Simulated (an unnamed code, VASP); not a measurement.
# TiSeS in two plane-wave programs

One calculation is typed for both programs; each brings its own data sets. How far apart do they land? The cell is taken from a series of runs on this material, whose earlier steps may have relaxed, scaled, displaced or heated it; both programs get it as it stands.

Calculated with the unnamed code; plane waves, with VASP 6.6.1 beside it; PBEsol.

**1. Set-up**

The cell holds 3 atoms: 1 Ti, 1 S and 1 Se. Cell: a = 3.478 Å, b = 3.427 Å, c = 30.000 Å, α = 90.0°, β = 90.0°, γ = 120.5°. Vacuum lies along c.

Coordinates:

```
Ti S Se
1.0
     3.47814    0.00000    0.00000
    -1.73907    2.95310    0.00000
     0.00000    0.00000   30.00000
Ti S Se
1 1 1
Direct
  0.99936 0.99873 0.33536
  0.33497 0.66994 0.37960
  0.66567 0.33133 0.28171
```

**2. VASP: zone-centre phonons, PBEsol, pair 1**

Second derivatives magnify differences that forces hide, and they need a tight electronic threshold.

Lines of VASP's logs that name or quote its potential files are left out.

The input, INCAR:

```
SYSTEM = TiSeS
PREC = Accurate
ENCUT = 500
EDIFF = 1E-08
NELM = 120
ISMEAR = 1
SIGMA = 0.2
LREAL = .FALSE.
ALGO = Normal
GGA = PS
NBANDS = 18
LASPH = .TRUE.
LORBIT = 11
LWAVE = .FALSE.
LCHARG = .FALSE.
ISIF = 2
LDIPOL = .TRUE.
IDIPOL = 3
DIPOL = 0.5 0.5 0.332
LVHAR = .TRUE.
IBRION = 8
GGA_COMPAT = .FALSE.
NELMDL = -8
KPAR = 2
```

The input, POSCAR:

```
TiSeS
1.0
    3.4781442889      0.0000000000      0.0000000000
   -1.7390721445      2.9530993257      0.0000000000
    0.0000000000      0.0000000000     30.0000000000
Ti S Se
1 1 1
Direct
    0.9993625357      0.9987250714      0.3353604741
    0.3349723268      0.6699446535      0.3795981189
    0.6656651376      0.3313302751      0.2817080737
```

The input, KPOINTS:

```
Automatic mesh
0
Gamma
15 15 1
0 0 0
```

PAW data sets: Ti_sv, S and Se (PBE family, release 64).

Command:

```
$ mpirun -np 2 vasp_std
```

Numbers of over 12 decimals in the logs are rounded to 6 here.

The log of the run:

```text
[banner, memory and clock lines left out]
running    2 mpi-ranks, on    1 nodes
 distrk:  each k-point on    1 cores,    2 groups
 distr:  one band on    1 cores,    1 groups

 POSCAR found type information on POSCAR TiS Se
 POSCAR found :  3 types and       3 ions
|                                                                             |
|               ----> ADVICE to this user running VASP <----                  |
|                                                                             |
|     You enforced a specific xc type in the INCAR file but a different       |
|     [... a line on the potential file left out ...]
|     I HOPE YOU KNOW WHAT YOU ARE DOING!                                     |
|                                                                             |

 LDA part: xc-table for (Slater+PW92), standard interpolation
 POSCAR, INCAR and KPOINTS ok, starting setup
 FFT: planning ... GRIDC
 FFT: planning ... GRID_SOFT
 FFT: planning ... GRID
 WAVECAR not read
 entering main loop
       N       E                     dE             d eps       ncg     rms          rms(c)
DAV:   1     0.170643542678E+03    0.17064E+03   -0.10381E+04  2840   0.966E+02
DAV:   2     0.236960464705E+01   -0.16827E+03   -0.16430E+03  3068   0.239E+02
DAV:   3    -0.224285526989E+02   -0.24798E+02   -0.24680E+02  3960   0.853E+01
DAV:   4    -0.235309450717E+02   -0.11024E+01   -0.10999E+01  3228   0.177E+01
DAV:   5    -0.236181851420E+02   -0.87240E-01   -0.87218E-01  3596   0.394E+00
DAV:   6    -0.236190670194E+02   -0.88188E-03   -0.88180E-03  3324   0.506E-01
DAV:   7    -0.236191064719E+02   -0.39452E-04   -0.39452E-04  3554   0.842E-02
DAV:   8    -0.236191067557E+02   -0.28379E-06   -0.28425E-06  3416   0.884E-03    0.138E+01
DAV:   9    -0.214808883872E+02    0.21382E+01   -0.31141E+01  2840   0.454E+01    0.104E+01
DAV:  10    -0.207251700346E+02    0.75572E+00   -0.21457E+01  3136   0.336E+01    0.592E+00
DAV:  11    -0.203053457742E+02    0.41982E+00   -0.43701E+00  2518   0.165E+01    0.228E+00
DAV:  12    -0.202455402557E+02    0.59806E-01   -0.34864E-01  2618   0.465E+00    0.744E-01
DAV:  13    -0.202424018272E+02    0.31384E-02   -0.16702E-02  3004   0.970E-01    0.474E-01
DAV:  14    -0.202411948524E+02    0.12070E-02   -0.39686E-03  2672   0.426E-01    0.276E-01
[...]
DAV:  27    -0.202406622653E+02   -0.38640E-05   -0.35116E-07  3014   0.354E-03    0.983E-04
DAV:  28    -0.202406637100E+02   -0.14447E-05   -0.54331E-08  2728   0.168E-03    0.384E-04
DAV:  29    -0.202406644950E+02   -0.78498E-06   -0.22055E-08  2338   0.586E-04    0.203E-04
DAV:  30    -0.202406647187E+02   -0.22364E-06   -0.14417E-09  2110   0.260E-04    0.999E-05
DAV:  31    -0.202406649199E+02   -0.20118E-06   -0.73901E-10  1986   0.195E-04    0.663E-05
DAV:  32    -0.202406649851E+02   -0.65200E-07   -0.65781E-12  1916   0.115E-04    0.482E-05
DAV:  33    -0.202406650106E+02   -0.25541E-07    0.27226E-10  1644   0.632E-05    0.145E-05
DAV:  34    -0.202406650126E+02   -0.20182E-08    0.41095E-10  1524   0.382E-05
   1 F= -.20240665E+02 E0= -.20241196E+02  d E =0.159170E-02
 Linear response reoptimize wavefunctions to high precision
DAV:   1    -0.202406650144E+02   -0.18144E-08    0.44968E-10  1698   0.205E-05
DAV:   2    -0.202406650144E+02   -0.10914E-10    0.45260E-10  1536   0.725E-06
 Linear response DOF=           9
 Linear response progress:
  Degree of freedom:   1/  9
       N       E                     dE             d eps       ncg     rms          rms(c)
RMM:   1    -0.715603165239E+00   -0.71560E+00    0.12728E+01  4071   0.134E+02
RMM:   2    -0.687687803133E+00    0.27915E-01   -0.33343E-01  7173   0.477E+00    0.238E-01
RMM:   3    -0.684823653015E+00    0.28642E-02   -0.23468E-02  8171   0.102E+00    0.123E-01
[...]
RMM:   9    -0.100107807980E+00   -0.10594E-05    0.13238E-05  6176   0.352E-03    0.549E-04
RMM:  10    -0.100109160452E+00   -0.13525E-05   -0.15335E-05  6054   0.194E-03    0.353E-04
RMM:  11    -0.100107677598E+00    0.14829E-05    0.33514E-06  6102   0.109E-03    0.118E-04
RMM:  12    -0.100107876902E+00   -0.19930E-06   -0.80066E-06  6206   0.618E-04    0.113E-04
RMM:  13    -0.100107744847E+00    0.13206E-06    0.29659E-07  6260   0.353E-04    0.340E-05
RMM:  14    -0.100107824934E+00   -0.80087E-07   -0.22697E-06  6242   0.199E-04    0.667E-06
RMM:  15    -0.100107875154E+00   -0.50219E-07    0.88925E-08  6290   0.118E-04    0.127E-05
RMM:  16    -0.100107898902E+00   -0.23749E-07   -0.43580E-07  6228   0.714E-05    0.587E-06
RMM:  17    -0.100107935605E+00   -0.36703E-07    0.10549E-07  6100   0.478E-05    0.390E-06
RMM:  18    -0.100107916521E+00    0.19084E-07   -0.12239E-07  6218   0.338E-05    0.251E-06
RMM:  19    -0.100107916068E+00    0.45272E-09   -0.43164E-08  6107   0.258E-05    0.181E-06
 first order change of Fermi-energy  -0.16405E-01
 force on displaced ion       2 direction 2 :   0.000  -4.861  -0.152
 Linear response progress:
  Degree of freedom:   6/  9
       N       E                     dE             d eps       ncg     rms          rms(c)
RMM:   1    -0.184095829595E+00   -0.18410E+00   -0.28283E-01  4967   0.294E+00
RMM:   2    -0.143555664566E+00    0.40540E-01   -0.28181E-02  4742   0.779E-01    0.294E-01
[...]
RMM:  18    -0.139590334986E+00    0.10689E-05   -0.10286E-06  5913   0.204E-04    0.318E-05
RMM:  19    -0.139590067484E+00    0.26750E-06   -0.61158E-07  6042   0.122E-04    0.989E-06
RMM:  20    -0.139589701340E+00    0.36614E-06   -0.45075E-07  5805   0.822E-05    0.685E-06
RMM:  21    -0.139589570081E+00    0.13126E-06   -0.19763E-07  5828   0.581E-05    0.531E-06
RMM:  22    -0.139589555520E+00    0.14561E-07   -0.15476E-07  6136   0.391E-05    0.410E-06
RMM:  23    -0.139589561895E+00   -0.63743E-08   -0.87170E-08  6055   0.268E-05    0.333E-06
 first order change of Fermi-energy  -0.11903E+01
 force on displaced ion       2 direction 3 :   0.000  -0.171  -4.111
 Linear response progress:
  Degree of freedom:   7/  9
       N       E                     dE             d eps       ncg     rms          rms(c)
RMM:   1    -0.797617472837E-01   -0.79762E-01   -0.19765E-02 10028   0.137E+00
RMM:   2    -0.742636698581E-01    0.54981E-02   -0.50623E-03  7877   0.369E-01    0.721E-02
RMM:   3    -0.746032659320E-01   -0.33960E-03   -0.13448E-03  9358   0.135E-01    0.426E-02
RMM:   4    -0.750049941280E-01   -0.40173E-03   -0.29390E-04  9163   0.772E-02    0.803E-03
RMM:   5    -0.749879926882E-01    0.17001E-04   -0.90004E-05  9907   0.353E-02    0.559E-03
RMM:   6    -0.749872627074E-01    0.72998E-06   -0.16654E-05  9627   0.172E-02    0.348E-03
RMM:   7    -0.749900958368E-01   -0.28331E-05   -0.39742E-06  9698   0.896E-03    0.189E-03
RMM:   8    -0.749937266874E-01   -0.36309E-05   -0.33112E-06 10376   0.461E-03    0.634E-04
RMM:   9    -0.749951231216E-01   -0.13964E-05    0.11674E-06 10814   0.221E-03    0.232E-04
RMM:  10    -0.749958457394E-01   -0.72262E-06    0.47761E-07 10983   0.106E-03    0.862E-05
RMM:  11    -0.749961648993E-01   -0.31916E-06    0.68300E-07 11056   0.569E-04    0.265E-05
RMM:  12    -0.749960078553E-01    0.15704E-06    0.12239E-08 10999   0.309E-04    0.204E-05
RMM:  13    -0.749960501431E-01   -0.42288E-07   -0.85564E-08 11003   0.177E-04    0.645E-06
RMM:  14    -0.749960658364E-01   -0.15693E-07   -0.84102E-08 11158   0.103E-04    0.599E-06
RMM:  15    -0.749960627213E-01    0.31151E-08   -0.41173E-09 11131   0.602E-05    0.350E-06
 first order change of Fermi-energy  -0.14021E-02
 force on displaced ion       3 direction 1 :  -2.907  -0.003   0.000
 Linear response progress:
  Degree of freedom:   8/  9
       N       E                     dE             d eps       ncg     rms          rms(c)
RMM:   1    -0.793783464522E-01   -0.79378E-01   -0.23178E-02  5665   0.138E+00
RMM:   2    -0.736964216105E-01    0.56819E-02   -0.51676E-03  4487   0.373E-01    0.722E-02
RMM:   3    -0.740364292666E-01   -0.34001E-03   -0.13788E-03  5289   0.136E-01    0.428E-02
RMM:   4    -0.744342486912E-01   -0.39782E-03   -0.30626E-04  5085   0.807E-02    0.143E-02
RMM:   5    -0.744396081184E-01   -0.53594E-05   -0.90781E-05  5323   0.448E-02    0.862E-03
RMM:   6    -0.744238245817E-01    0.15784E-04   -0.20402E-05  5496   0.205E-02    0.345E-03
RMM:   7    -0.744251206830E-01   -0.12961E-05   -0.49093E-06  5950   0.961E-03    0.116E-03
RMM:   8    -0.744279961276E-01   -0.28754E-05   -0.12992E-06  6019   0.408E-03    0.614E-04
RMM:   9    -0.744296505979E-01   -0.16545E-05    0.76712E-07  6084   0.199E-03    0.297E-04
RMM:  10    -0.744306504793E-01   -0.99988E-06   -0.15964E-07  6097   0.109E-03    0.102E-04
RMM:  11    -0.744303105937E-01    0.33989E-06    0.80207E-07  6078   0.569E-04    0.371E-05
RMM:  12    -0.744303592675E-01   -0.48674E-07   -0.61783E-07  6280   0.314E-04    0.264E-05
RMM:  13    -0.744303679187E-01   -0.86512E-08    0.10398E-07  6290   0.171E-04    0.183E-05
RMM:  14    -0.744304351509E-01   -0.67232E-07   -0.44870E-08  5934   0.105E-04    0.112E-05
RMM:  15    -0.744303788283E-01    0.56323E-07   -0.52337E-09  6182   0.630E-05    0.216E-06
RMM:  16    -0.744304006382E-01   -0.21810E-07   -0.10943E-08  6220   0.406E-05    0.216E-06
RMM:  17    -0.744304011991E-01   -0.56094E-09    0.64931E-09  6182   0.267E-05    0.104E-06
 first order change of Fermi-energy   0.54646E-01
 force on displaced ion       3 direction 2 :   0.000  -2.914  -0.207
 Linear response progress:
  Degree of freedom:   9/  9
       N       E                     dE             d eps       ncg     rms          rms(c)
RMM:   1    -0.150973417458E+00   -0.15097E+00   -0.13591E-01  4819   0.259E+00
RMM:   2    -0.120630484635E+00    0.30343E-01   -0.15696E-02  4623   0.643E-01    0.225E-01
RMM:   3    -0.117987716526E+00    0.26428E-02   -0.12795E-02  4639   0.447E-01    0.186E-01
RMM:   4    -0.116495250073E+00    0.14925E-02   -0.17281E-03  4339   0.294E-01    0.103E-01
RMM:   5    -0.116471571998E+00    0.23678E-04   -0.62614E-04  4830   0.154E-01    0.501E-02
RMM:   6    -0.116603237591E+00   -0.13167E-03   -0.23661E-04  5675   0.716E-02    0.269E-02
RMM:   7    -0.116780759283E+00   -0.17752E-03   -0.65101E-05  5644   0.413E-02    0.836E-03
RMM:   8    -0.116855384989E+00   -0.74626E-04   -0.17600E-05  5969   0.199E-02    0.408E-03
RMM:   9    -0.116904215729E+00   -0.48831E-04   -0.54396E-06  5608   0.102E-02    0.285E-03
RMM:  10    -0.116962345857E+00   -0.58130E-04   -0.53833E-06  4986   0.776E-03    0.105E-03
RMM:  11    -0.116968260272E+00   -0.59144E-05   -0.50198E-06  5781   0.385E-03    0.537E-04
RMM:  12    -0.116994935497E+00   -0.26675E-04   -0.21252E-06  5229   0.305E-03    0.361E-04
RMM:  13    -0.116999524861E+00   -0.45894E-05   -0.38783E-06  5328   0.197E-03    0.286E-04
RMM:  14    -0.117000700768E+00   -0.11759E-05   -0.23760E-06  5475   0.128E-03    0.176E-04
[...]
RMM:  21    -0.116996453458E+00    0.20994E-06   -0.13926E-07  5654   0.527E-05    0.652E-06
RMM:  22    -0.116996434379E+00    0.19079E-07   -0.22720E-08  6053   0.338E-05    0.458E-06
RMM:  23    -0.116996436865E+00   -0.24866E-08   -0.16778E-07  5892   0.241E-05    0.140E-06
RMM:  24    -0.116996463690E+00   -0.26824E-07    0.28823E-08  5870   0.184E-05    0.585E-07
RMM:  25    -0.116996498082E+00   -0.34392E-07   -0.97262E-08  5920   0.149E-05    0.418E-07
RMM:  26    -0.116996542351E+00   -0.44269E-07    0.69143E-08  5777   0.130E-05    0.222E-07
RMM:  27    -0.116996568190E+00   -0.25839E-07   -0.68502E-08  5352   0.120E-05    0.308E-07
RMM:  28    -0.116996577685E+00   -0.94947E-08    0.83592E-08  4897   0.114E-05    0.218E-07
 first order change of Fermi-energy  -0.55640E+00
 force on displaced ion       3 direction 3 :   0.000  -0.258  -4.117
 Linear response finished
```

Parts of OUTCAR (step 2):

```text
ion  position               nearest neighbor table
   1  0.999  0.999  0.335-   2 2.39   2 2.39   2 2.39   3 2.54   3 2.57   3 2.57
   2  0.335  0.670  0.380-   1 2.39   1 2.39   1 2.39
   3  0.666  0.331  0.282-   1 2.54   1 2.57   1 2.57

  LATTYP: Found a base centered orthorhombic cell.
 ALAT       =     3.4781442889
 B/A-ratio  =     1.6980890270
 C/A-ratio  =     8.6252890933

 Subroutine GETGRP returns: Found  2 space group operations
 (whereof  2 operations were pure point group operations)

The static configuration has the point symmetry C_1h.

 Found     64 irreducible k-points:

   k-points           NKPTS =     64   k-points in BZ     NKDIM =     64   number of bands    NBANDS=     18

   dimension x,y,z NGX =    28 NGY =   28 NGZ =  224
   dimension x,y,z NGXF=    56 NGYF=   56 NGZF=  448

   ENCUT  =  500.0 eV  36.75 Ry    6.06 a.u.   6.34  6.25 54.70*2*pi/ulx,y,z

   NELECT =      24.0000    total number of electrons

 k-points in reciprocal lattice and weights: Automatic mesh
   0.00000000  0.00000000  0.00000000       0.004
   0.06666667  0.00000000  0.00000000       0.018
   0.13333333 -0.00000000  0.00000000       0.018
   0.20000000 -0.00000000  0.00000000       0.018
   0.26666667 -0.00000000  0.00000000       0.018
   0.33333333 -0.00000000  0.00000000       0.018
   0.40000000 -0.00000000  0.00000000       0.018
   0.46666667 -0.00000000  0.00000000       0.018
   0.00000000  0.06666667  0.00000000       0.009
[...]
0.00000000  0.46666667  0.00000000       0.009
   0.06666667  0.46666667  0.00000000       0.009

 dipolmoment           0.000000      0.000000      0.000823 electrons x Angstroem

 average (electrostatic) potential at core
       1 -84.8086       2 -94.7312       3 -61.0921

  Total       -0.8159594     -0.1487467      0.0471569      0.0000000      0.0019261     -0.0000000
  in kB       -4.2426014     -0.7734124      0.2451936      0.0000000      0.0100146     -0.0000000
  external PRESSURE =      -1.5902734 kB  Pullay stress =       0.0000000 kB

  energy-cutoff  :      500.00
  volume of cell :      308.14
      direct lattice vectors                 reciprocal lattice vectors
     3.478144289  0.000000000  0.000000000     0.287509636  0.169313641  0.000000000
    -1.739072144  2.953099326  0.000000000     0.000000000  0.338627283  0.000000000
     0.000000000  0.000000000 30.000000000     0.000000000  0.000000000  0.033333333

 POSITION                                       TOTAL-FORCE (eV/Angst)
 -----------------------------------------------------------------------------------
      1.73907      2.94933     10.06081        -0.000000      0.000521      0.006311
      0.00000      1.97841     11.38794        -0.000000      0.000317      0.019403
      1.73907      0.97845      8.45124         0.000000     -0.000838     -0.025713
 -----------------------------------------------------------------------------------
    total drift:                               -0.000000     -0.000304      0.000225

 Eigenvectors and eigenvalues of the dynamical matrix
 ----------------------------------------------------

   1 f  =   13.833154 THz    86.916268 2PiTHz  461.424341 cm-1    57.209301 meV
             X         Y         Z           dx          dy          dz
      1.739072  2.949334 10.060814     0.000000   -0.012874   -0.964058
      0.000000  1.978413 11.387944    -0.000000    0.008819    0.241442
      1.739072  0.978451  8.451242    -0.000000    0.004319    0.109710

   2 f  =    7.481665 THz    47.008690 2PiTHz  249.561495 cm-1    30.941668 meV
             X         Y         Z           dx          dy          dz
      1.739072  2.949334 10.060814    -0.000000    0.025212   -0.110068
      0.000000  1.978413 11.387944     0.000000   -0.070668   -0.736932
      1.739072  0.978451  8.451242    -0.000000    0.025163    0.662234

   3 f  =    7.015065 THz    44.076951 2PiTHz  233.997371 cm-1    29.011963 meV
             X         Y         Z           dx          dy          dz
      1.739072  2.949334 10.060814    -0.466059    0.000000   -0.000000
      0.000000  1.978413 11.387944     0.864403   -0.000000    0.000000
      1.739072  0.978451  8.451242    -0.188672    0.000000   -0.000000

   4 f  =    6.908169 THz    43.405307 2PiTHz  230.431720 cm-1    28.569879 meV
             X         Y         Z           dx          dy          dz
      1.739072  2.949334 10.060814     0.000000    0.431088   -0.006667
      0.000000  1.978413 11.387944    -0.000000   -0.871636    0.051999
      1.739072  0.978451  8.451242     0.000000    0.218966   -0.060990

   5 f  =    3.944430 THz    24.783584 2PiTHz  131.572019 cm-1    16.312844 meV
             X         Y         Z           dx          dy          dz
      1.739072  2.949334 10.060814    -0.695167    0.000000   -0.000000
      0.000000  1.978413 11.387944    -0.225856    0.000000   -0.000000
      1.739072  0.978451  8.451242     0.682446   -0.000000   -0.000000

   6 f  =    3.839254 THz    24.122747 2PiTHz  128.063744 cm-1    15.877874 meV
             X         Y         Z           dx          dy          dz
      1.739072  2.949334 10.060814    -0.000000   -0.714866    0.017178
      0.000000  1.978413 11.387944    -0.000000   -0.183670    0.021256
      1.739072  0.978451  8.451242     0.000000    0.674101    0.008510

   7 f/i=    0.004242 THz     0.026654 2PiTHz    0.141504 cm-1     0.017544 meV
             X         Y         Z           dx          dy          dz
      1.739072  2.949334 10.060814    -0.000000   -0.549355    0.000124
      0.000000  1.978413 11.387944    -0.000000   -0.448759    0.000188
      1.739072  0.978451  8.451242    -0.000000   -0.704858    0.000039

   8 f/i=    0.008643 THz     0.054303 2PiTHz    0.288285 cm-1     0.035743 meV
             X         Y         Z           dx          dy          dz
      1.739072  2.949334 10.060814     0.547296   -0.000000    0.000000
      0.000000  1.978413 11.387944     0.449218   -0.000000    0.000000
      1.739072  0.978451  8.451242     0.706166   -0.000000    0.000000

   9 f/i=    5.117067 THz    32.151478 2PiTHz  170.686969 cm-1    21.162477 meV
             X         Y         Z           dx          dy          dz
      1.739072  2.949334 10.060814     0.000000   -0.023168   -0.241119
      0.000000  1.978413 11.387944    -0.000000    0.007783   -0.628873
      1.739072  0.978451  8.451242    -0.000000    0.012851   -0.738660

 ELASTIC MODULI CONTR FROM IONIC RELAXATION (kBar)
 Direction    XX          YY          ZZ          XY          YZ          ZX
 --------------------------------------------------------------------------------
 XX         -87.1669    -63.7751   -140.6372      0.0000     38.9407     -0.0000
 YY         -63.7751    -99.2213   -148.5495      0.0000    -45.1196      0.0000
 ZZ        -140.6372   -148.5495   -266.7887      0.0000     -3.1145      0.0000
 XY           0.0000      0.0000      0.0000    -14.1640      0.0000     40.0970
 YZ          38.9407    -45.1196     -3.1145      0.0000   -143.7073      0.0000
 ZX          -0.0000      0.0000      0.0000     40.0970      0.0000   -116.6705
 --------------------------------------------------------------------------------

 vacuum level on the upper side and lower side of the slab         2.096         2.081
```

This run has no spin polarisation, so a moment on Ti, if there is one, isn't seen. Energies printed during the response cycles are not total energies of the cell. The PAW data sets were made with PBE, which is usual practice but a small mismatch for other functionals.

**Rerun: the dipole correction in a response run**

The input of VASP's phonon run in step 2 combines linear response (IBRION = 8) with the dipole correction (LDIPOL). VASP doesn't warn of that, but in this version the combination can spoil the modes that move atoms along the normal. The modes show it: a free slab can be moved in any direction at no cost, so three of them must be zero, yet only two lie within 10 cm⁻¹ of zero.

The rerun leaves the dipole correction out. Changes to INCAR:

```diff
-LDIPOL = .TRUE.
-IDIPOL = 3
-DIPOL = 0.5 0.5 0.332
-LVHAR = .TRUE.
-KPAR = 2
+KPAR = 16
```

KPAR shares the k points among the ranks. Before and after:

| run | LDIPOL |
| --- | --- |
| first run | on |
| rerun | off |
| finite displacements | on |

The modes in cm⁻¹, with imaginary ones negative and each column sorted, so that a row need not be the same vibration throughout:

| no. | first run | rerun | finite displacements |
| --- | --- | --- | --- |
| 1 | -170.7 | -0.2 | -0.2 |
| 2 | -0.3 | -0.2 | -0.1 |
| 3 | -0.1 | -0.1 | 0.0 |
| 4 | 128.1 | 127.6 | 128.3 |
| 5 | 131.6 | 131.5 | 131.2 |
| 6 | 230.4 | 230.4 | 230.5 |
| 7 | 234.0 | 234.0 | 233.8 |
| 8 | 249.6 | 243.7 | 243.7 |
| 9 | 461.4 | 362.3 | 362.6 |

Finite displacements (IBRION = 6) are an independent check, and do work with the dipole correction. Row by row, the rerun and that check differ by at most 0.7 cm⁻¹. The first run was on 2 MPI ranks of Intel Xeon 6975P-C (Granite Rapids), shared host. The new runs used another build of VASP 6.6.1, on 16 MPI ranks of AMD EPYC (Zen 4) in a virtual machine, shared host.

Row by row, the first run and the rerun differ most at no. 1 (-170.7 against -0.2 cm⁻¹), no. 8 (249.6 against 243.7 cm⁻¹) and no. 9 (461.4 against 362.3 cm⁻¹). The new values replace the first ones. The other numbers above are still those of the first settings.

(Part 1 of 2 ends here.)

[Lines on the potential files, build, host, timing and source positions are cut from VASP's logs without a mark.]

[Logs are printed without paths, hosts, clocks, repeated set-up lines and the standing remarks that a program may print on its own settings, such as how far it seeks lower states.]

[Hosts, paths, dates, database ids (printed as entryN), source tags and the programs' standing remarks are cut or masked in the printed files.]

[VASP runs that did not converge can be left out without a line of their own.]
